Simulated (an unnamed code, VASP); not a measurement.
**GaN in two plane-wave programs**

One calculation is typed for both programs; each brings its own data sets and cutoff. How far apart do they land?

Program: the unnamed code. Level of theory: plane waves, with VASP 6.6.1 beside it; G0W0 gap at PBE. Results are calculated unless marked as measured.

### Step 1. The starting structure

The structure is cubic, space group F-43m (No. 216). The conventional cell has a = 4.595 Å, b = 4.595 Å, c = 4.595 Å, α = 90.00°, β = 90.00°, γ = 90.00°. Nearest to Ga lie 4 N at 1.99 Å. Nearest to N lie 4 Ga at 1.99 Å. Farther neighbours and most contacts between anions are not listed.

### Step 2. VASP: G0W0 gap, PBE

Quasiparticle shifts depend on high empty states and on the cores, so they are the hardest test of two PAW sets.

Lines of VASP's logs that name or quote its potential files are left out.

The run reads the wave functions of an earlier VASP run, which isn't shown here.

Input file INCAR:

```
SYSTEM = GaN
PREC = Accurate
ENCUT = 450
ISMEAR = 0
SIGMA = 0.01
LREAL = .FALSE.
GGA = PE
NBANDS = 96
ALGO = EVGW0
NELMGW = 1
ENCUTGW = 150
NOMEGA = 48
PRECFOCK = Fast
NBANDSGW = 24
LWAVE = .FALSE.
LCHARG = .FALSE.
```

Input file POSCAR:

```
GaN
1.0
    0.0000000000      2.2976981147      2.2976981147
    2.2976981147      0.0000000000      2.2976981147
    2.2976981147      2.2976981147      0.0000000000
Ga N
1 1
Direct
    0.0000000000      0.0000000000      0.0000000000
    0.2500000000      0.2500000000      0.2500000000
```

Input file KPOINTS:

```
Automatic mesh
0
Gamma
6 6 6
0 0 0
```

PAW data sets: Ga_d_GW and N_GW (PBE family, release 64).

Started as:

```
mpirun -np 8 vasp_std
```

Numbers of over 12 decimals in the logs are rounded to 6 here.

The log of the run:

```text
[banner, memory and clock lines left out]
running    8 mpi-ranks, on    1 nodes
 distrk:  each k-point on    8 cores,    1 groups
 distr:  one band on    1 cores,    8 groups

 POSCAR found type information on POSCAR GaN
 POSCAR found :  2 types and       2 ions
|                                                                             |
|           W    W    AA    RRRRR   N    N  II  N    N   GGGG   !!!           |
|           W    W   A  A   R    R  NN   N  II  NN   N  G    G  !!!           |
|           W    W  A    A  R    R  N N  N  II  N N  N  G       !!!           |
|           W WW W  AAAAAA  RRRRR   N  N N  II  N  N N  G  GGG   !            |
|           WW  WW  A    A  R   R   N   NN  II  N   NN  G    G                |
|           W    W  A    A  R    R  N    N  II  N    N   GGGG   !!!           |
|                                                                             |
|     For optimal performance we recommend to set                             |
|       NCORE = 2 up to number-of-cores-per-socket                            |
|     NCORE specifies how many cores store one orbital (NPAR=cpu/NCORE).      |
|     This setting can greatly improve the performance of VASP for DFT.       |
|     The default, NCORE=1 might be grossly inefficient on modern             |
|     multi-core architectures or massively parallel machines. Do your [...]  |
|     Unfortunately you need to use the default for GW and RPA                |
|     calculations (for HF NCORE is supported but not extensively tested      |
|     yet).                                                                   |
|                                                                             |

|                                                                             |
|           W    W    AA    RRRRR   N    N  II  N    N   GGGG   !!!           |
|           W    W   A  A   R    R  NN   N  II  NN   N  G    G  !!!           |
|           W    W  A    A  R    R  N N  N  II  N N  N  G       !!!           |
|           W WW W  AAAAAA  RRRRR   N  N N  II  N  N N  G  GGG   !            |
|           WW  WW  A    A  R   R   N   NN  II  N   NN  G    G                |
|           W    W  A    A  R    R  N    N  II  N    N   GGGG   !!!           |
|                                                                             |
|     The default for ENCUTGWSOFT is different in this version of VASP.       |
|     please manually set ENCUTGWSOFT =150 in the INCAR file.                 |
|                                                                             |

 LDA part: xc-table for (Slater+PW92), standard interpolation
 found WAVECAR, reading the header
 POSCAR, INCAR and KPOINTS ok, starting setup
 FFT: planning ... GRIDC
 FFT: planning ... GRID_SOFT
 FFT: planning ... GRID
 reading WAVECAR
 the WAVECAR file was read successfully
 initial charge from wavefunction

 The Fermi energy was updated, please check that it is located mid-gap
 values below the HOMO (VB) or above the LUMO (CB) will cause erroneous energies
 E-fermi :   5.1717

 calculate exact exchange contribution
 the WAVEDER file was read successfully
energies w=
    0.000    0.000    0.564    0.000    1.126    0.000    1.684    0.000
    2.235    0.000    2.778    0.000    3.311    0.000    3.836    0.000
    4.350    0.000    4.855    0.000    5.351    0.000    5.839    0.000
    6.320    0.000    6.795    0.000    7.266    0.000    7.735    0.000
    8.203    0.000    8.672    0.000    9.145    0.000    9.623    0.000
   10.110    0.000   10.607    0.000   11.119    0.000   11.647    0.000
   12.197    0.000   12.772    0.000   13.377    0.000   14.019    0.000
   14.705    0.000   15.443    0.000   16.243    0.000   17.118    0.000
   18.084    0.000   19.162    0.000   20.377    0.000   21.763    0.000
   23.363    0.000   25.241    0.000   27.480    0.000   30.202    0.000
   33.588    0.000   37.921    0.000   43.660    0.000   51.618    0.000
   63.371    0.000   82.426    0.000  118.507    0.000  212.279    0.000
 responsefunction array rank=     120
 LDA part: xc-table for (Slater+PW92), standard interpolation

 allocating   6 responsefunctions rank=   120
 shmem allocating  48 responsefunctions rank=   120
 response function shared by NCSHMEM nodes    1
 Doing            6  frequencies on each core in blocks of           48
NQ=   1    0.0000    0.0000    0.0000,
|.........|.........|.........|.........|.........|.........|.........|.........
 performed        411000 updates of chi_q(r,r)
 total number of BLAS operations         42.08 Gflops
NQ=   2    0.1667    0.0000    0.0000,
|.........|.........|.........|.........|.........|.........|.........|.........
 performed       1136000 updates of chi_q(r,r)
 total number of BLAS operations        104.85 Gflops
NQ=   3    0.3333    0.0000    0.0000,
|.........|.........|.........|.........|.........|.........|.........|.........
 performed       1861000 updates of chi_q(r,r)
 total number of BLAS operations        160.57 Gflops
NQ=   4    0.5000    0.0000    0.0000,
|.........|.........|.........|.........|.........|.........|.........|.........
 performed       2475000 updates of chi_q(r,r)
 total number of BLAS operations        217.94 Gflops
NQ=   5    0.1667    0.1667    0.0000,
|.........|.........|.........|.........|.........|.........|.........|.........
 performed       3200000 updates of chi_q(r,r)
 total number of BLAS operations        272.53 Gflops
NQ=   6    0.3333    0.1667    0.0000,
|.........|.........|.........|.........|.........|.........|.........|.........
 performed       4321000 updates of chi_q(r,r)
 total number of BLAS operations        367.73 Gflops
NQ=   7    0.5000    0.1667    0.0000,
|.........|.........|.........|.........|.........|.........|.........|.........
 performed       5442000 updates of chi_q(r,r)
 total number of BLAS operations        466.65 Gflops
NQ=   8   -0.3333    0.1667    0.0000,
|.........|.........|.........|.........|.........|.........|.........|.........
 performed       6563000 updates of chi_q(r,r)
 total number of BLAS operations        554.60 Gflops
NQ=   9   -0.1667    0.1667    0.0000,
|.........|.........|.........|.........|.........|.........|.........|.........
 performed       7537000 updates of chi_q(r,r)
 total number of BLAS operations        630.98 Gflops
NQ=  10    0.3333    0.3333    0.0000,
|.........|.........|.........|.........|.........|.........|.........|.........
 performed       8262000 updates of chi_q(r,r)
 total number of BLAS operations        693.74 Gflops
NQ=  11    0.5000    0.3333    0.0000,
|.........|.........|.........|.........|.........|.........|.........|.........
 performed       9383000 updates of chi_q(r,r)
 total number of BLAS operations        787.10 Gflops
NQ=  12   -0.3333    0.3333    0.0000,
|.........|.........|.........|.........|.........|.........|.........|.........
 performed      10357000 updates of chi_q(r,r)
 total number of BLAS operations        866.59 Gflops
NQ=  13    0.5000    0.5000    0.0000,
|.........|.........|.........|.........|.........|.........|.........|.........
 performed      10907000 updates of chi_q(r,r)
 total number of BLAS operations        917.94 Gflops
NQ=  14    0.5000    0.3333    0.1667,
|.........|.........|.........|.........|.........|.........|.........|.........
 performed      12166000 updates of chi_q(r,r)
 total number of BLAS operations       1020.75 Gflops
NQ=  15   -0.3333    0.3333    0.1667,
|.........|.........|.........|.........|.........|.........|.........|.........
 performed      13352000 updates of chi_q(r,r)
 total number of BLAS operations       1123.38 Gflops
NQ=  16   -0.3333    0.5000    0.1667,
|.........|.........|.........|.........|.........|.........|.........|.........
 performed      14330000 updates of chi_q(r,r)
 total number of BLAS operations       1208.08 Gflops
 resolving degeneracies of screened two electron integrals

 calculate QP shifts <psi_nk| G(iteration)W_0 |psi_nk>: iteration 1
 entering main loop
```

OUTCAR, selected parts (step 2):

```text
ion  position               nearest neighbor table
   1  0.000  0.000  0.000-   2 1.99   2 1.99   2 1.99   2 1.99
   2  0.250  0.250  0.250-   1 1.99   1 1.99   1 1.99   1 1.99

  LATTYP: Found a face centered cubic cell.
 ALAT       =     4.5953962294

 Subroutine GETGRP returns: Found 24 space group operations
 (whereof 24 operations were pure point group operations)

The static configuration has the point symmetry T_d .

 Found     16 irreducible k-points:

   k-points           NKPTS =     16   k-points in BZ     NKDIM =    216   number of bands    NBANDS=     96

   dimension x,y,z NGX =    24 NGY =   24 NGZ =   24
   dimension x,y,z NGXF=    48 NGYF=   48 NGZF=   48

   ENCUT  =  450.0 eV  33.07 Ry    5.75 a.u.   5.62  5.62  5.62*2*pi/ulx,y,z

   NELECT =      18.0000    total number of electrons

  energy-cutoff  :      450.00
  volume of cell :       24.26
      direct lattice vectors                 reciprocal lattice vectors
     0.000000000  2.297698115  2.297698115    -0.217609092  0.217609092  0.217609092
     2.297698115  0.000000000  2.297698115     0.217609092 -0.217609092  0.217609092
     2.297698115  2.297698115  0.000000000     0.217609092  0.217609092 -0.217609092

 k-points in reciprocal lattice and weights: Automatic mesh
   0.00000000  0.00000000  0.00000000       0.005
   0.16666667  0.00000000  0.00000000       0.037
   0.33333333  0.00000000  0.00000000       0.037
   0.50000000  0.00000000  0.00000000       0.019
   0.16666667  0.16666667  0.00000000       0.028
   0.33333333  0.16666667  0.00000000       0.111
   0.50000000  0.16666667  0.00000000       0.111
  -0.33333333  0.16666667  0.00000000       0.111
  -0.16666667  0.16666667  0.00000000       0.056
[...]
-0.33333333  0.33333333  0.16666667       0.111
  -0.33333333  0.50000000  0.16666667       0.056

 E-fermi :   5.1717

 QP shifts <psi_nk| G(iteration)W_0 |psi_nk>: iteration 1
 for sc-GW calculations column KS-energies equals QP-energies in previous step
 and V_xc(KS)=  KS-energies - (<T + V_ion + V_H > + <T+V_H+V_ion>^1  + <V_x>^1)
 k-point   1 :       0.0000    0.0000    0.0000
  band No.  KS-energies  QP-energies   sigma(KS)   V_xc(KS)     V^pw_x(r,r')   Z            occupation Imag(sigma)
    ...
      6      -8.6939     -11.6104     -25.8517     -21.8103     -35.1941       0.7217       2.0000       0.2116
      7       4.4991       4.0177     -18.1274     -17.4872     -20.9665       0.7520       2.0000       0.1233
      8       4.4991       4.0177     -18.1274     -17.4872     -20.9665       0.7520       2.0000       0.1233
      9       4.4991       4.0177     -18.1274     -17.4872     -20.9665       0.7520       2.0000       0.1233
     10       5.8443       6.3966     -12.4979     -13.1958      -9.1456       0.7914       0.0000      -0.0526
     11      14.4252      15.0582     -10.4183     -11.2243      -5.2404       0.7854       0.0000      -0.1396
     12      14.4252      15.0582     -10.4183     -11.2243      -5.2404       0.7854       0.0000      -0.1396
     13      14.4252      15.0582     -10.4183     -11.2243      -5.2404       0.7854       0.0000      -0.1396
    ...

 k-point   2 :       0.1667    0.0000    0.0000
  band No.  KS-energies  QP-energies   sigma(KS)   V_xc(KS)     V^pw_x(r,r')   Z            occupation Imag(sigma)
    ...
      6      -8.6948     -11.6076     -25.8459     -21.8061     -35.1907       0.7210       2.0000       0.2127
      7       2.2298       1.5816     -16.3969     -15.5281     -19.4083       0.7461       2.0000       0.1417
      8       4.2474       3.7336     -17.9040     -17.2198     -20.7922       0.7510       2.0000       0.1250
      9       4.2474       3.7336     -17.9040     -17.2198     -20.7922       0.7510       2.0000       0.1250
     10       7.4964       8.1333     -13.3244     -14.1411      -9.8233       0.7799       0.0000      -0.0554
     11      13.3981      14.0888     -10.9230     -11.8076      -5.8370       0.7808       0.0000      -0.1335
     12      14.7596      15.4110     -10.6103     -11.4468      -5.3203       0.7787       0.0000      -0.1560
     13      14.7596      15.4110     -10.6103     -11.4468      -5.3203       0.7787       0.0000      -0.1560
    ...

 k-point   3 :       0.3333    0.0000    0.0000
  band No.  KS-energies  QP-energies   sigma(KS)   V_xc(KS)     V^pw_x(r,r')   Z            occupation Imag(sigma)
    ...
      6      -8.1307     -10.3879     -22.8309     -19.6737     -31.5019       0.7149       2.0000       0.4792
      7      -0.6550      -1.5044     -15.2344     -14.0566     -19.2229       0.7212       2.0000       0.2367
      8       3.8021       3.2381     -17.5584     -16.8061     -20.5406       0.7497       2.0000       0.1289
      9       3.8021       3.2381     -17.5584     -16.8061     -20.5406       0.7497       2.0000       0.1289
     10       8.5792       9.2772     -12.0648     -12.9506      -7.9071       0.7880       0.0000      -0.0768
     11      12.8200      13.5946     -12.4269     -13.4551      -7.1910       0.7534       0.0000      -0.1487
     12      14.7724      15.3705     -10.5732     -11.3415      -5.3286       0.7786       0.0000      -0.1656
     13      14.7724      15.3705     -10.5732     -11.3415      -5.3286       0.7786       0.0000      -0.1656
    ...

 k-point   4 :       0.5000    0.0000    0.0000
  band No.  KS-energies  QP-energies   sigma(KS)   V_xc(KS)     V^pw_x(r,r')   Z            occupation Imag(sigma)
    ...
      6      -7.4209      -9.4618     -22.5570     -19.6966     -31.0368       0.7135       2.0000       0.5125
      7      -2.1752      -3.0340     -14.0030     -12.7941     -18.2882       0.7104       2.0000       0.3396
      8       3.6008       3.0192     -17.4166     -16.6385     -20.4381       0.7474       2.0000       0.1311
      9       3.6008       3.0192     -17.4166     -16.6385     -20.4381       0.7474       2.0000       0.1311
     10       8.7355       9.4179     -11.5490     -12.4087      -7.3294       0.7938       0.0000      -0.0799
     11      12.9274      13.7023     -12.9667     -14.0154      -7.5179       0.7390       0.0000      -0.1663
     12      14.5395      15.0965     -10.4635     -11.1751      -5.3271       0.7828       0.0000      -0.1594
     13      14.5395      15.0965     -10.4635     -11.1751      -5.3271       0.7828       0.0000      -0.1594
    ...

[... 4 further parts left out ...]
```

### A fault in the set-up: too few frequencies

The frequency grid of VASP's run of step 2 drew no warning, which doesn't mean that it is fine enough. With NOMEGA = 48 and the range left to VASP, the grid reaches 212 eV, and near 10 eV its points lie 0.49 eV apart. Unless CSHIFT is set, fewer frequencies also mean a wider broadening of the response, and a wide broadening shifts the quasiparticle levels.

The rerun takes more frequencies, sets the end of the grid's dense part (OMEGAMAX), and fixes CSHIFT so that grid and broadening can be tested one at a time. After a fresh ground state and empty bands, the GW step runs with these changes:

```diff
-NOMEGA = 48
+NOMEGA = 384
+MAXMEM = 1400
+OMEGAMAX = 30
+CSHIFT = 0.2
```

MAXMEM only caps each rank's memory. Started by `mpirun -np 8 vasp_std`, it gives these band edges in OUTCAR:

```text
 k-point   1 :       0.0000    0.0000    0.0000
  band No.  KS-energies  QP-energies   sigma(KS)   V_xc(KS)     V^pw_x(r,r')   Z            occupation Imag(sigma)
    ...
      9       4.4991       4.0463     -18.0949     -17.4872     -20.9665       0.7452       2.0000       0.0304
     10       5.8443       6.3766     -12.5121     -13.1958      -9.1456       0.7785       0.0000      -0.0426
```

The series that tests it:

| run | NOMEGA | OMEGAMAX (eV) | CSHIFT (eV) | spacing near 10 eV (eV) | gap (eV) |
| --- | --- | --- | --- | --- | --- |
| first run | 48 | default | default | 0.49 | 2.379 |
| the same again | 48 | default | default | 0.49 | 2.379 |
| test | 192 | 30 | 0.4 | 0.30 | 2.360 |
| test | 192 | 30 | 0.2 | 0.30 | 2.329 |
| rerun | 384 | 30 | 0.2 | 0.15 | 2.330 |

Doubling the grid from 192 to 384 points moves the gap by 1 meV. Halving the broadening from 0.4 to 0.2 eV moves it by 31 meV. The rerun is thus converged in the frequency integration to about 0.03 eV. The first run was on 8 MPI ranks of Intel Xeon 6975P-C (Granite Rapids), shared host. The new runs used another build of VASP 6.6.1, on 8 MPI ranks of AMD EPYC (Zen 4) in a virtual machine, shared host.

The quasiparticle gap on this mesh is 2.33 eV, not 2.38 eV: the first grid put it 0.05 eV (2 %) too high. Any other number that rests on VASP's first quasiparticle levels is still that of the coarse grid. Convergence in the bands, the response cutoff and the k mesh is a separate matter, which this test doesn't settle.

(Continued in part 2 of 2.)

[Lines on the potential files, build, host, timing and source positions are cut from VASP's logs without a mark.]

[Logs are printed without paths, hosts, clocks, repeated set-up lines and the standing remarks that a program may print on its own settings, such as how far it seeks lower states.]

[Hosts, paths, dates, database ids (printed as entryN), source tags and the programs' standing remarks are cut or masked in the printed files.]
